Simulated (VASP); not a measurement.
CsMgBiO3: single point with PBE

Crystal: CsMgBiO3.

```
Cs Mg Bi O
1.0
     3.23052    1.86514    3.79701
    -3.23052    1.86514    3.79701
     0.00000   -3.73028    3.79701
Cs Mg Bi O
1 1 1 3
Direct
  0.91525 0.92627 0.91646
  0.30082 0.29681 0.30578
  0.56653 0.56314 0.56552
  0.50844 0.97316 0.46542
  0.47586 0.48799 0.98539
  0.98358 0.46564 0.51268
```

```yaml
Program: VASP 6.6.1
Task: single point
Functional: PBE
Potentials_or_basis: VASP PAW PBE potentials, release 64 (Cs_sv, Mg_sv, Bi_d, O)
Cutoff: 520 eV
k_mesh: 2 × 2 × 2
Occupations: gaussian, width 0.01 eV
Spin: no spin polarisation
Dipole_correction: no
Further_INCAR_settings: ALGO = Normal; EDIFF = 1e-06; NBANDS = 35
```

```json
{"Largest force": "0.538 eV/Å", "Band gap on the k mesh": "2.52 eV, direct"}
```

Forces in eV/Å, atoms in the order of the input:
```
Cs   0.108 -0.065 -0.074
Mg   0.010 -0.058 -0.043
Bi   0.373 -0.298  0.249
O   -0.139 -0.009  0.152
O   -0.119  0.505 -0.127
O   -0.233 -0.074 -0.157
```

Levels at points of the mesh, in eV from the valence-band top:
| k point | band 23 | band 24 | band 25 | band 26 | band 27 | band 28 | band 29 | band 30 |
| --- | --- | --- | --- | --- | --- | --- | --- | --- |
| (0.00, 0.00, 0.00) | -1.62 | -1.34 | -1.28 | -0.95 | 2.96 | 4.63 | 4.87 | 5.14 |
| (0.50, 0.00, 0.00) | -1.69 | -1.37 | -1.25 | -0.90 | 3.16 | 4.60 | 4.95 | 4.98 |
| (0.00, 0.50, 0.00) | -1.66 | -1.47 | -1.22 | -0.95 | 3.14 | 4.59 | 4.87 | 5.16 |
| (0.00, 0.00, 0.50) | -1.72 | -1.37 | -1.26 | -0.85 | 3.15 | 4.53 | 4.96 | 5.16 |
| (0.50, 0.50, 0.00) | -1.58 | -1.31 | -1.21 | -0.40 | 3.03 | 3.79 | 4.22 | 5.26 |
| (0.50, 0.00, 0.50) | -1.57 | -1.38 | -1.12 | -0.34 | 3.04 | 3.69 | 4.25 | 5.34 |
| (0.00, 0.50, 0.50) | -1.54 | -1.34 | -1.18 | -0.39 | 2.98 | 3.86 | 4.23 | 5.29 |
| (0.50, 0.50, 0.50) | -1.27 | -1.25 | -0.90 | 0.00 | 2.52 | 2.82 | 3.02 | 4.40 |

It took 40 s on 1 thread of Intel(R) Xeon(R) Platinum 8259CL CPU @ 2.50GHz (Skylake/Cascade Lake), with other jobs on the host, peak memory 0.25 GiB.

Caveat: the k points lie up to 0.63 Å⁻¹ apart; spin-orbit coupling is left out, which moves the levels of the heavy elements. Expect the measured gap to be larger: semilocal functionals such as PBE lack the derivative discontinuity.

A closer look at the VASP input:

A setting needs another look in the VASP run above. ENCUT = 520 eV leaves little margin over the default cutoff (ENMAX) of the Mg_sv potential. An incomplete basis shows most in the stress, where it acts as a false pressure (Pulay stress), and so also in a relaxed cell. The usual choice for stresses is about 1.3 times the largest ENMAX.

So the calculation was run again with this line in the INCAR, and nothing else changed:

```
ENCUT = 650
```

|  | first run | second run |
| --- | --- | --- |
| pressure (GPa) | 0.97 | 1.13 |
| gap on the k mesh (eV) | 2.52 | 2.52 |
| largest force on an atom (eV/Å) | 0.538 | 0.540 |

Here the changes are small in absolute terms, which could only be known by checking.

Both runs used VASP 6.6.1, the later one in a build with local bug fixes that don't change this comparison. The second took 50 s on one core of an Intel Xeon 6975P-C, on a shared host.

The calculation was started with:

```sh
cat potpaw_PBE.64/Cs_sv/POTCAR potpaw_PBE.64/Mg_sv/POTCAR potpaw_PBE.64/Bi_d/POTCAR potpaw_PBE.64/O/POTCAR > POTCAR
mpirun -np 1 vasp_std > vasp.out
```
